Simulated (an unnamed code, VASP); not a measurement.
**TiS2 in two plane-wave programs**

Aim: how closely do two programs agree when they are given the same cell, functional and k mesh? The cell is taken from a series of runs on this material, whose earlier steps may have relaxed, scaled, displaced or heated it; both programs get it as it stands.

Program: the unnamed code. Level of theory: plane waves, with VASP 6.6.1 beside it; LDA. Results are calculated unless marked as measured.

### 1. Starting point

The cell holds 3 atoms: 1 Ti and 2 S. Its edges and angles: a = 3.320 Å, b = 3.370 Å, c = 29.504 Å, α = 90.0°, β = 90.0°, γ = 119.5°. Vacuum lies along c.

### 2. The unnamed code: zone-centre phonons, LDA

The unnamed code runs on its PAW soft_1 files.

Second derivatives magnify differences that forces hide, and they need a tight electronic threshold.

input.yaml

```yaml
crystal:
  lattice:
    - [3.3200996716, 0.0, 0.0]
    - [-1.6600498358, 2.9327964718, 0.0]
    - [0.0, 0.0, 29.504]
  atoms:
    - { symbol: Ti, position: [0.0, 0.0, 0.3389370933] }
    - { symbol: S, position: [0.332001887, 0.6640037741, 0.3864201162] }
    - { symbol: S, position: [0.667998113, 0.3359962259, 0.2914540704] }
  periodic: [true, true, false]
kpoints:
  mp_grid: { grid: [15, 15, 1] }
hamiltonian:
  xc: lda
  pseudopotentials: { kind: paw, paw: { folder: soft_1 }, xc_functional: pbe }
scf:
  occupations: { method: methfessel_paxton, width: 0.2 }
output:
  eigenvalues: true
phonons:
  method: dfpt
```

Launch:

```sh
> dft run input.yaml --threads 4 --pin off --max-ram 16384MiB --backend cpu --events-out ev --progress --plain --runs-dir out
```

Numbers of over 12 decimals in the logs are rounded to 6 here.

The program printed:

```text
Warning: crystal.symmetry: narrowed to the stabiliser of the run's FFT grids — unitary ops 4 → 2. A phonons.method: dfpt run fills in the rows of the dynamical matrix that it does not solve by its symmetry operations, which is exact only for operations that map its FFT grids onto themselves: filled in by any other, the frequencies could depend on the order in which like atoms are typed, or, by more than the grids' own error, on where the crystal sits among the grids' points. Excluded: 2 operations. The run can therefore solve more perturbations, solve them on more k-points, or both, and cost more. [rest of the remark cut]
Engine: dft, aarch64-unknown-linux-gnu
Pseudopotentials: kind: paw
Pseudopotential: Ti, paw, valence charge 12, recommended cutoff 420 eV (normal), soft_1/Ti.paw
Pseudopotential: S, paw, valence charge 6, recommended cutoff 420 eV (normal), soft_1/S.paw
Functional definition: SPW92
  exchange = slater_x
  correlation = pw_c
Crystal: 3 atoms, lattice volume = 287.286 Å³
Basis set: ecut = 420 eV, 5679 PW (Γ), exchange–correlation on 48×48×400 points (8 copies of the dense FFT grid, shifted against one another)
Bands: 16, of which v1, the nominal top of the filled ones, is band 12 counted from 1 (11 counted from 0)
Symmetry: 4 space group operations
k-points: 64 of 225 (irreducible under 2 space group operations, time reversal used)
Non-local potential: Ti, projectors of the file, l = 0: 3, l = 1: 2, l = 2: 3, l = 3: 1
Non-local potential: S, projectors of the file, l = 0: 2, l = 1: 2, l = 2: 1
PAW form: soft (Blöchl's): semilocal exchange-correlation on the pseudo side does not see the compensation charge
PAW frozen core: Ti, regenerated for the run's functional, and the local potential with it (the file was generated under x = pbe(κ = 0.804, μ = 0.219515), c = pbe(β = 0.066725))
PAW frozen core: S, regenerated for the run's functional, and the local potential with it (the file was generated under x = pbe(κ = 0.804, μ = 0.219515), c = pbe(β = 0.066725))
PAW one-centre angular grid: Ti, 590 points (default); XC on 64 Gauss nodes
PAW one-centre angular grid: S, 110 points (default); XC on 64 Gauss nodes
Initial density: superposition of atomic densities (neutral atoms: chi_scale 0, normalization atom)
Initial wavefunctions: pseudopotential atomic-orbital guess
Functional: x = slater, c = lda
SCF iter   1: F=—  HF=-4194.250194 eV  |F-HF|=—  |Δ(HF+E_count)|=         —  Δρ=3.00e-2  dr2=3.28e0  ethr=3.10e-3  ⟨swp⟩=15.7  Hψ=10512  notcnv=0
preconditioner: auto → none  [insulator: Δε(μ)=0.646 eV  Ē_g=7.836 eV  σ=0.200 eV  W_gap=1.04  n_scr=16 (ndim 8)  ℏωp=8.8 eV  f_vac=0.763  D(μ)=-0.01/eV (n_scr^D=0)  ε∞_Penn≈2.3]
SCF iter   2: F=—  HF=-4194.143747 eV  |F-HF|=—  |Δ(HF+E_count)|=   1.06e-1  S|Δr|=    0.00e0  Δρ=4.11e-2  dr2=8.41e0  ethr=3.10e-3  ⟨swp⟩=4.9  Hψ=3498  notcnv=0  recentre
preconditioner: auto → LDOS  [metal: Δε(μ)=0.051 eV  Ē_g=6.264 eV  σ=0.200 eV  W_gap=0.21  n_scr=16 (ndim 8)  ℏωp=8.8 eV  f_vac=0.770  D(μ)=1.85/eV (n_scr^D=10)  β→1.0]
SCF iter   3: F=—  HF=-4193.470259 eV  |F-HF|=—  |Δ(HF+E_count)|=   6.73e-1  S|Δr|=    0.00e0  Δρ=1.42e-2  dr2=7.21e-1  ethr=3.10e-3  ⟨swp⟩=4.8  Hψ=3053  notcnv=0
SCF iter   4: F=—  HF=-4193.303203 eV  |F-HF|=—  |Δ(HF+E_count)|=   1.67e-1  S|Δr|=    0.00e0  Δρ=2.16e-3  dr2=1.30e-2  ethr=3.01e-3  ⟨swp⟩=3.0  Hψ=2157  notcnv=0
SCF iter   5: F=—  HF=-4193.302806 eV  |F-HF|=—  |Δ(HF+E_count)|=   3.97e-4  S|Δr|=    0.00e0  Δρ=7.74e-4  dr2=1.40e-3  ethr=5.43e-5  ⟨swp⟩=3.1  Hψ=2259  notcnv=0
SCF iter   6: F=—  HF=-4193.302560 eV  |F-HF|=—  |Δ(HF+E_count)|=   2.46e-4  S|Δr|=    0.00e0  Δρ=2.05e-4  dr2=8.63e-5  ethr=5.82e-6  ⟨swp⟩=3.7  Hψ=2446  notcnv=0
SCF iter   7: F=—  HF=-4193.302570 eV  |F-HF|=—  |Δ(HF+E_count)|=   9.59e-6  S|Δr|=    0.00e0  Δρ=1.35e-5  dr2=2.04e-6  ethr=3.60e-7  ⟨swp⟩=2.6  Hψ=2169  notcnv=0
SCF iter   8: F=—  HF=-4193.302479 eV  |F-HF|=—  |Δ(HF+E_count)|=   9.13e-5  S|Δr|=    0.00e0  Δρ=6.87e-6  dr2=1.36e-7  ethr=8.48e-9  ⟨swp⟩=3.1  Hψ=2055  notcnv=0
SCF iter   9: F=—  HF=-4193.302479 eV  |F-HF|=—  |Δ(HF+E_count)|=   5.69e-8  S|Δr|=    0.00e0  Δρ=4.74e-7  dr2=6.19e-10  ethr=5.65e-10  ⟨swp⟩=3.4  Hψ=2148  notcnv=0
SCF iter  10: F=—  HF=-4193.302479 eV  |F-HF|=—  |Δ(HF+E_count)|=   4.54e-9  S|Δr|=    0.00e0  Δρ=1.01e-7  dr2=1.49e-11  ethr=2.58e-12  ⟨swp⟩=4.3  Hψ=2664  notcnv=0
SCF iter  11: F=-4193.302479 eV  HF=-4193.302479 eV  |F-HF|=1.18e-11  |Δ(HF+E_count)|=  4.97e-10  S|Δr|=    0.00e0  Δρ=3.92e-8  dr2=6.13e-12  ethr=1.00e-12  ⟨swp⟩=13.9  Hψ=8501  notcnv=0
SCF 1 converged in 11 iterations: F = -4193.302479 eV  dr2 = 6.13e-12
  greatest PAW one-centre occupation: 0.998 electrons in one spin orbital (limit 2), on the Ti atom at site 0 (counted from 0), in its partial waves of l = 0
DFPT response loops at Γ: preconditioner auto → none (partly filled bands, converged f_vac=0.772); β = 0.50; Broyden in place of MSR1
SCF converged after 11 iterations
Stability not checked: this state was not tested for a lower state beside it, because cold or Methfessel-Paxton smearing, or corrected tetrahedra, fill the levels in a way that the test cannot read (fill_not_monotonic; see scf.lower_state_search)
Free energy (F): -4193.302479 eV
Harris-Foulkes:  -4193.302479 eV  (|F-HF|=1.18e-11)
Internal energy: -4193.305113 eV  (E = F + TS)
E sigma→0 (E₀):  -4193.303137 eV
Entropy (-TS):   0.002634 eV (0.878 meV/atom)
Fermi energy:    -5.949778 eV
Step filling:    the computed levels leave a gap of 0.0234 eV = 0.1 smearing widths at the electron count; against every level under it full and every level over it empty, smearing changes F+E_penalty+E_count by +0.392 meV and its σ→0 estimate by -0.267 meV
--- Per-component energies (eV) ---
  E_band       = -541.514523
  E_kinetic    = 492.256726
  E_local      = -33882.739903  (includes V_loc(G=0)·N_el)
  E_nonlocal   = 134.844546
  E_hartree    = 16609.513925
  E_xc         = -292.014711
  E_vxc        = -311.527959  (∫ρ·V_xc dr)
  E_paw        = -2146.499592  (= ΣΔE_a)
  E_vpaw       = -193.375632  (= ΣTr[D̂ρ^β])
  E_aug_tail   = -0.000076  (compensation charges beyond the density's cutoff)
  E_ewald      = 14890.701627
  E_core_change = 0.632346  (= ΣΔE_core)
  E_smearing   = 0.002634  (= −TS)
  E_closure    = 0.000000  (closes the sum)
  Σ components = -4193.302479   (vs F -4193.302479, Δ=0.00e0)
--- Band table (eV; the first three rows and the last of 64) ---
  k-point 0: bands = [... 8 lower, -8.7061, -7.4099, -5.8543, -5.7157, -5.5501, -5.4468, -4.8400, -2.0622]
  k-point 1: bands = [... 8 lower, -8.6840, -7.2552, -6.4294, -6.0725, -5.3534, -5.0983, -4.7114, -2.2966]
  k-point 2: bands = [... 8 lower, -8.6262, -7.3327, -6.9947, -6.4953, -5.3607, -4.7089, -4.4548, -2.7208]
  k-point 63: bands = [... 8 lower, -8.9561, -8.8303, -8.5964, -7.6273, -5.0035, -4.4372, -4.0176, -3.0099]
--- Phonons (Γ-DFPT): 9 representative perturbations + reference, on 64 of 225 k-points (Σ response iterations 47) ---
  ASR residual: 3.275e-5 → 0.000e0 eV/Å²; symmetrization residual: 1.654e-5 eV/Å²
  The last average, over the group as it would stand without the narrowing to the FFT grids, took up to 6.945e-7 eV/Å² of the zone centre's force constants
  ASR residual per site (eV/Å²): 2.57e-5 3.16e-5 3.28e-5
  Γ frequencies (cm⁻¹): 0.00 0.00 0.00 173.57 179.02 244.96 247.29 330.99 380.72
  non-analytic LO–TO correction: not included (Born effective charges unavailable; polar crystals: no LO–TO splitting at Γ)
```

It took 1.7 min on 4 threads of Arm Neoverse V1, shared host; peak memory 1.3 GiB.

(Continued in part 2 of 2.)

[Lines on the potential files, build, host, timing and source positions are cut from VASP's logs without a mark.]

[Logs are printed without paths, hosts, clocks, repeated set-up lines and the standing remarks that a program may print on its own settings, such as how far it seeks lower states.]

[Hosts, paths, dates, database ids (printed as entryN), source tags and the programs' standing remarks are cut or masked in the printed files.]

[VASP runs that did not converge can be left out without a line of their own.]
